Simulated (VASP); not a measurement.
Crystal: Ca3SiIr.

```xyz
5
Lattice="4.8023 0.0000 0.0000 0.0000 4.8023 0.0000 0.0000 0.0000 4.8023" Properties=species:S:1:pos:R:3 pbc="T T T"
Ca    2.4011    0.0000    0.0000
Ca    0.0000    2.4011    0.0000
Ca    0.0000    0.0000    2.4011
Si    2.4011    2.4011    2.4011
Ir    0.0000    0.0000    0.0000
```

* Program: VASP 6.6.1
* Task: relaxation of cell and atoms
* Functional: PBE
* Potentials or basis: VASP PAW PBE potentials, release 64 (Ca_sv, Si, Ir)
* Cutoff: 500 eV
* k mesh: 4 × 4 × 4
* Occupations: gaussian, width 0.0184 eV
* Spin: no spin polarisation

At the start: pressure 25.4 GPa; volume 22.15 Å³/atom.

Question: How do energy, volume and symmetry change on relaxing?

Answer: Over 4 steps the energy falls by 535.6 meV/atom and the volume is 31.05 Å³/atom (+40.2 %); space group Pm-3m (No. 221, to 0.1 Å) before and after.

The path:
```
step  energy change (eV)  largest force (eV/Å)  pressure (GPa)  volume (Å³)
   1              0.0000                0.0000           25.38       110.75
   2             -2.3788                0.0000           -3.92       177.04
   3             -2.6775                0.0000            0.23       154.20
   4             -2.6781                0.0000           -0.04       155.25
```

Final structure:
```
Ca Si Ir
1.0
     5.37461    0.00000    0.00000
     0.00000    5.37461    0.00000
     0.00000    0.00000    5.37461
Ca Si Ir
3 1 1
Direct
  0.50000 0.00000 0.00000
  0.00000 0.50000 0.00000
  0.00000 0.00000 0.50000
  0.50000 0.50000 0.50000
  0.00000 0.00000 0.00000
```

Caveat: the volume moved by over 15 % at a fixed basis, so the end points are rough; the highest band isn't always empty, so the run may have too few bands.

Cost: the PBE cell relaxation behind this (5 atoms in its input) took 2 min of wall time on one MPI rank of Intel Xeon (Emerald Rapids). The command was `mpirun -np 1 vasp_std > vasp.out`. The host was shared, so the time is rough.

A second look at the settings:

There is a warning in the output of the VASP run above:

```
Your highest band is occupied at some k-points! Unless you are
performing a calculation for an insulator or semiconductor, without
unoccupied bands, you have included TOO FEW BANDS!! Please increase
the parameter NBANDS in file INCAR to ensure that the highest band
is unoccupied at all k-points. It is always recommended to include
a few unoccupied bands to accelerate the convergence of
molecular-dynamics runs (even for insulators or semiconductors),
since the presence of unoccupied bands improves wavefunction
prediction and helps to suppress 'band-crossings'.
```

With 25 bands the highest one wasn't always empty. A run without an empty band can't tell whether further states should be occupied, and if they should, its results are off.

The run was repeated with this line in the INCAR, all else as before:

```
NBANDS = 35
```

The warning no longer appears.

|  | first run | second run |
| --- | --- | --- |
| relaxed volume per atom (Å³) | 31.05 | 31.05 |
| relaxed length of the first cell vector (Å) | 5.375 | 5.375 |

Here the values hardly move, which could only be known by checking.

Both runs used VASP 6.6.1, the later one in a build with local bug fixes. The second took 112 s on one core of an Intel Xeon 6975P-C, on a shared host.
